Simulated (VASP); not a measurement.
Crystal: MgO.

```xyz
2
Lattice="2.9821 0.0000 0.0000 -1.4910 2.5826 0.0000 0.0000 0.0000 2.6797" Properties=species:S:1:pos:R:3 pbc="T T T"
Mg    0.0000    0.0000    0.0000
O     0.0000    1.7217    1.3398
```

This cell differs from its parent crystal: strain +0.015 along x and y, +0.000 along z.

Base run:

| Item | Value |
| --- | --- |
| Program | VASP 6.6.1 |
| Functional | LDA |
| Potentials or basis | VASP PAW LDA potentials, release 64 (Mg, O) |
| Cutoff | 520 eV |
| k mesh | 9 × 9 × 8 |
| Occupations | gaussian, width 0.05 eV |
| Spin | no spin polarisation |

Its results: band gap on the k mesh 2.64 eV, indirect (least direct gap 3.02 eV); pressure -13.9 GPa.

Question: The run is repeated on the same cell with these changes: potentials or basis from VASP PAW LDA potentials, release 64 (Mg, O) to VASP PAW LDA potentials, release 64 (Mg_sv, O); cutoff from 520 eV to 600 eV; further incar settings from ALGO = Normal; EDIFF = 1e-06; NBANDS = 11 to ALGO = Normal; EDIFF = 1e-06; NBANDS = 15; valence electrons from 8 to 16. What comes out?

Answer: Band gap on the k mesh 2.67 eV, indirect (least direct gap 3.04 eV); pressure -12.3 GPa.

Caveats: the cutoff is under 1.25 times the usual one of these potentials, so pressure, stress and relaxed cells hold a basis-set (Pulay) error (some runs).

A k mesh can miss the band edges.

Follow-up:

A setting needs another look in one of the VASP runs behind these results (MgO, LDA, 9×9×8 mesh, Mg_sv). ENCUT = 600 eV leaves little margin over the default cutoff (ENMAX) of the Mg_sv potential. An incomplete basis shows most in the stress, where it acts as a false pressure (Pulay stress), and so also in a relaxed cell. The usual choice for stresses is about 1.3 times the largest ENMAX.

The run was repeated with this line in the INCAR, all else as before:

```
ENCUT = 650
```

|  | first run | second run |
| --- | --- | --- |
| pressure (GPa) | -12.33 | -12.65 |
| gap on the k mesh (eV) | 2.67 | 2.67 |

With the change the pressure falls by 0.32 GPa. As far as this setting goes, the second run's values are the better ones. The other settings and the input cell are as before, and weren't tested.

Both runs used VASP 6.6.1, the later one in a build with local bug fixes that don't change this comparison. The second took 12 s on one core of an Intel Xeon 6975P-C, on a shared host.

The runs were launched with:

```sh
mpirun -np 1 vasp_std > vasp.out
```
